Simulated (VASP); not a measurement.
# WC (Fm-3m) in VASP: vibrations by perturbation theory with PBEsol

Aim: the vibrations by perturbation theory of WC with PBEsol.

Program: VASP 6.6.1. These are calculated values, not measurements. Logs are shortened: lines on timing, memory, paths and dates and some standing lists are left out, and cuts for length are marked.

### Step 1. The cell of the first run

Symmetry: Fm-3m, No. 225, cubic system. The conventional cell has a = 4.385 Å, b = 4.385 Å, c = 4.385 Å, α = 90.00°, β = 90.00°, γ = 90.00°. W (site symmetry m-3m) has 6 C at 2.19 Å within 2.9 Å. Within 2.9 Å of C (site symmetry m-3m) lie 6 W at 2.19 Å.

### Step 2. Vibrations by perturbation theory, PBEsol

INCAR reads:

```
ALGO     = Normal         # electronic algorithm
EDIFF    = 1E-8           # SCF threshold, eV
ENCUT    = 600            # plane-wave cutoff, eV
GGA      = PS             # functional
GGA_COMPAT= False        
IBRION   = 8              # ionic algorithm
ISIF     = 2              # what is computed and relaxed
ISMEAR   = 1              # smearing method
LASPH    = True           # aspherical terms in the spheres
LCHARG   = False          # write CHGCAR
LREAL    = False          # projectors in reciprocal space
LWAVE    = False          # write WAVECAR
NELM     = 120            # most SCF steps
NSW      = 1              # ionic steps
PREC     = Accurate       # precision mode
SIGMA    = 0.2            # smearing width, eV
```

KPOINTS reads:

```
k-points
0
Gamma
  12 12 12
```

POSCAR reads:

```
WC
1.0
    0.0000000000      2.1926840000      2.1926840000
    2.1926840000      0.0000000000      2.1926840000
    2.1926840000      2.1926840000      0.0000000000
W C
1 1
Direct
    0.0000000000      0.0000000000      0.0000000000
    0.5000000000      0.5000000000      0.5000000000
```

Potentials or basis: VASP PAW PBE potentials, release 64 (W_sv, C).

Started as:

```bash
$ cat potpaw_PBE.64/W_sv/POTCAR potpaw_PBE.64/C/POTCAR > POTCAR
$ mpirun -np 1 vasp_std > vasp.out
```

OUTCAR:

```text
EDIFF = 1E-8
   ENCUT = 600
   GGA = PS
   IBRION = 8
   ISIF = 2
   ISMEAR = 1
   LASPH = True
   LREAL = False
   NELM = 120
   NSW = 1
   PREC = Accurate

 ion  position               nearest neighbor table
   1  0.000  0.000  0.000-   2 2.19   2 2.19   2 2.19   2 2.19   2 2.19   2 2.19
   2  0.500  0.500  0.500-   1 2.19   1 2.19   1 2.19   1 2.19   1 2.19   1 2.19

  LATTYP: Found a face centered cubic cell.
 ALAT       =     4.3853680000

  Lattice vectors:

 A1 = (   0.0000000000,   2.1926840000,   2.1926840000)
 A2 = (   2.1926840000,   0.0000000000,   2.1926840000)
 A3 = (   2.1926840000,   2.1926840000,   0.0000000000)

Analysis of symmetry for initial positions (statically):
=====================================================================
 Subroutine PRICEL returns:
 Original cell was already a primitive cell.

 Routine SETGRP: Setting up the symmetry group for a
 face centered cubic supercell.

 Subroutine GETGRP returns: Found 48 space group operations
 (whereof 48 operations were pure point group operations)
 out of a pool of 48 trial point group operations.

The static configuration has the point symmetry O_h .

Analysis of symmetry for dynamics (positions and initial velocities):
=====================================================================
 Subroutine PRICEL returns:
 Original cell was already a primitive cell.

 Routine SETGRP: Setting up the symmetry group for a
 face centered cubic supercell.

 Subroutine GETGRP returns: Found 48 space group operations
 (whereof 48 operations were pure point group operations)
 out of a pool of 48 trial point group operations.

The dynamic configuration has the point symmetry O_h .

 Subroutine INISYM returns: Found 48 space group operations
 (whereof 48 operations are pure point group operations),
 and found     1 'primitive' translations

----------------------------------------------------------------------------------------

                                     Primitive cell

  volume of cell :      21.0842

  direct lattice vectors                    reciprocal lattice vectors
     0.000000000  2.192684000  2.192684000    -0.228031034  0.228031034  0.228031034
     2.192684000  0.000000000  2.192684000     0.228031034 -0.228031034  0.228031034
     2.192684000  2.192684000  0.000000000     0.228031034  0.228031034 -0.228031034

  length of vectors
     3.100923451  3.100923451  3.100923451     0.394961337  0.394961337  0.394961337

  position of ions in fractional coordinates (direct lattice)
     0.000000000  0.000000000  0.000000000
     0.500000000  0.500000000  0.500000000

  ion indices of the primitive-cell ions
   primitive index   ion index
                 1           1
                 2           2

----------------------------------------------------------------------------------------

 KPOINTS: k-points

Automatic generation of k-mesh.
 Grid dimensions read from file:
 generate k-points for:   12   12   12

 Generating k-lattice:

  Cartesian coordinates                     Fractional coordinates (reciprocal lattice)
    -0.019002586  0.019002586  0.019002586     0.083333333  0.000000000  0.000000000
     0.019002586 -0.019002586  0.019002586     0.000000000  0.083333333  0.000000000
     0.019002586  0.019002586 -0.019002586     0.000000000  0.000000000  0.083333333

  Length of vectors
     0.032913445  0.032913445  0.032913445

  Shift w.r.t. Gamma in fractional coordinates (k-lattice)
     0.000000000  0.000000000  0.000000000

 Subroutine IBZKPT returns following result:
[... 83 lines left out ...]
  volume of cell :       21.08
 maximum number of plane-waves:       725
 NGX is ok and might be reduce to    28

--------------------------------------- Ionic step        1  -------------------------------------------

 number of electron      18.0000001 magnetization

 Free energy of the ion-electron system (eV)
  ---------------------------------------------------
  ext. energy  EPLUGINS =         0.00000000
  ---------------------------------------------------
  free energy    TOTEN  =       -22.98991941 eV

  energy without entropy =      -22.99479833  energy(sigma->0) =      -22.99154572

 E-fermi :  12.2142     XC(G=0): -13.8426

 val. band max:       12.1503872197   @ k =  -0.3333   0.1667   0.0000
 cond. band min:      12.2496863805   @ k =  -0.2500   0.3333   0.0833
 fundamental gap:      0.0992991608
 Fermi energy:        12.2141764213

 k-point     1 :       0.0000    0.0000    0.0000
  band No.  band energies     occupation
      1     -63.1307      2.00000
      2     -27.1257      2.00000
      3     -27.1257      2.00000
      4     -27.1257      2.00000
      5      -3.5268      2.00000
      6       9.4873      2.00000
      7       9.4873      2.00000
      8       9.4873      2.00000
      9      11.2244      2.00000
     10      11.2244      2.00000
     11      11.2244      2.00000
     12      11.2722      2.00000
     13      11.2722      2.00000
[... 354 lines left out ...]
  band No.  band energies     occupation
      1     -63.0899      2.00000
      2     -27.6575      2.00000
      3     -27.2995      2.00000
      4     -27.2136      2.00000
      5       0.5523      2.00000
      6       3.2285      2.00000
      7       6.0343      2.00000
      8       6.0467      2.00000
      9      12.7614     -0.00076
     10      13.0201     -0.00000
     11      14.1020     -0.00000
     12      18.4333      0.00000
     13      19.9125      0.00000

 [... further k-points ...]

------------------------ aborting loop because EDIFF is reached ----------------------------------------

  FORCE on cell =-STRESS in cart. coord.  units (eV):
  Direction    XX          YY          ZZ          XY          YZ          ZX
  --------------------------------------------------------------------------------------
  -------------------------------------------------------------------------------------
  Total       -1.2335545     -1.2335545     -1.2335545     -0.0000000     -0.0000000      0.0000000
  in kB      -93.7369431    -93.7369431    -93.7369431     -0.0000000     -0.0000000      0.0000000
  external PRESSURE =     -93.7369431 kB  Pullay stress =       0.0000000 kB

 VOLUME and BASIS-vectors are now :
 -----------------------------------------------------------------------------
  energy-cutoff  :      600.00
  volume of cell :       21.08
      direct lattice vectors                 reciprocal lattice vectors
     0.000000000  2.192684000  2.192684000    -0.228031034  0.228031034  0.228031034
     2.192684000  0.000000000  2.192684000     0.228031034 -0.228031034  0.228031034
     2.192684000  2.192684000  0.000000000     0.228031034  0.228031034 -0.228031034

 POSITION                                       TOTAL-FORCE (eV/Angst)
 -----------------------------------------------------------------------------------
      0.00000      0.00000      0.00000         0.000000     -0.000000      0.000000
      2.19268      2.19268      2.19268         0.000000      0.000000      0.000000
 -----------------------------------------------------------------------------------
    total drift:                               -0.000000      0.000000      0.000000

  FREE ENERGIE OF THE ION-ELECTRON SYSTEM (eV)
  ---------------------------------------------------
  free  energy   TOTEN  =       -22.9899194128 eV

  energy  without entropy=      -22.9947983304  energy(sigma->0) =      -22.99154572

[... ionic steps 2 to 3 ...]

--------------------------------------- Ionic step        4  -------------------------------------------

------------------------ aborting loop because EDIFF is reached ----------------------------------------

[... ionic steps 5 to 6 ...]

--------------------------------------- Ionic step        7  -------------------------------------------

 Free energy of the ion-electron system (eV)
  ---------------------------------------------------
  ---------------------------------------------------
  free energy    TOTEN  =        -0.12090122 eV

  energy without entropy =       -0.12090122

------------------------ aborting loop because EDIFF is reached ----------------------------------------

 INTERNAL STRAIN TENSOR  FOR ION    2  DIRECTION 1   (eV/Angst):
 -----------------------------------------------------------------------------
     0.00156 -0.00000 -0.00000
     0.00000  0.00271 -0.00000
     0.00000 -0.00000  0.00271

 INTERNAL STRAIN TENSOR FOR ION    2 for displacements in x,y,z  (eV/Angst):
          X           Y           Z          XY          YZ          ZX
  --------------------------------------------------------------------------------
  x     0.00000     0.00000     0.00000     0.00000     0.00000     0.00000
  y     0.00000     0.00000     0.00000     0.00000     0.00000     0.00000
  z     0.00000     0.00000     0.00000     0.00000     0.00000     0.00000

 SECOND DERIVATIVES (NOT SYMMETRIZED)
 ------------------------------------
               1X          1Y          1Z          2X          2Y          2Z
  1X    -6.777600    0.000000    0.000000    6.777600    0.000000    0.000000
  1Y     0.000000   -6.777600    0.000000    0.000000    6.777600    0.000000
  1Z     0.000000    0.000000   -6.777600    0.000000    0.000000    6.777600
  2X     6.773130    0.000000    0.000000   -6.773130    0.000000    0.000000
  2Y     0.000000    6.773130    0.000000    0.000000   -6.773130    0.000000
  2Z     0.000000    0.000000    6.773130    0.000000    0.000000   -6.773130

 Eigenvectors and eigenvalues of the dynamical matrix
 ----------------------------------------------------

   1 f  =   12.117326 THz    76.135407 2PiTHz  404.190503 cm-1    50.113213 meV
             X         Y         Z           dx          dy          dz
      0.000000  0.000000  0.000000     0.000000    0.247714    0.000000
      2.192684  2.192684  2.192684     0.000000   -0.968833    0.000000
[... 21 lines left out ...]
   6 f/i=    0.000959 THz     0.006027 2PiTHz    0.031994 cm-1     0.003967 meV
             X         Y         Z           dx          dy          dz
      0.000000  0.000000  0.000000     0.000000   -0.968833    0.000000
      2.192684  2.192684  2.192684     0.000000   -0.247714    0.000000

--------------------------------------------------------------------------------------------------------

 ELASTIC MODULI CONTR FROM IONIC RELAXATION (kBar)
 Direction    XX          YY          ZZ          XY          YZ          ZX
 --------------------------------------------------------------------------------
 XX           0.0000      0.0000      0.0000      0.0000      0.0000      0.0000
 YY           0.0000      0.0000      0.0000      0.0000      0.0000      0.0000
 ZZ           0.0000      0.0000      0.0000      0.0000      0.0000      0.0000
 XY           0.0000      0.0000      0.0000      0.0000      0.0000      0.0000
 YZ           0.0000      0.0000      0.0000      0.0000      0.0000      0.0000
 ZX           0.0000      0.0000      0.0000      0.0000      0.0000      0.0000
 --------------------------------------------------------------------------------
```

Wall time 4 min (1 thread of Intel Xeon 8481C, shared host); peak memory 0.28 GiB.

Results:

```
Highest phonon frequency at Γ : 404 cm⁻¹
```

Phonon frequencies in cm⁻¹ (negative: imaginary):
```
              q point        frequencies
(0.000, 0.000, 0.000)  0 0 0 404 404 404
```

Caveat: the cell stands under pressure or tension, which shifts response properties; the PAW data sets were made with another functional, which shifts forces and pressure a little; spin-orbit coupling is left out, which moves the levels of the heavy elements.

A second look at the settings:

There is a warning in the output of the VASP run above:

```
Your highest band is occupied at some k-points! Unless you are
performing a calculation for an insulator or semiconductor, without
unoccupied bands, you have included TOO FEW BANDS!! Please increase
the parameter NBANDS in file INCAR to ensure that the highest band
is unoccupied at all k-points. It is always recommended to include
a few unoccupied bands to accelerate the convergence of
molecular-dynamics runs (even for insulators or semiconductors),
since the presence of unoccupied bands improves wavefunction
prediction and helps to suppress 'band-crossings'.
```

With 13 bands the highest one wasn't always empty. A run without an empty band can't tell whether further states should be occupied, and if they should, its results are off.

So the calculation was run again with this line in the INCAR, all else as before:

```
NBANDS = 19
```

The warning no longer appears.

|  | first run | second run |
| --- | --- | --- |
| lowest mode of the calculated cell (cm⁻¹) | 0 | 0 |
| highest mode of the calculated cell (cm⁻¹) | 404 | 404 |

Here the values hardly move, which could only be known by checking.

Both runs used VASP 6.6.1, the later one in a build with local bug fixes. The second took 149 s on one core of an Intel Xeon 6975P-C, on a shared host.
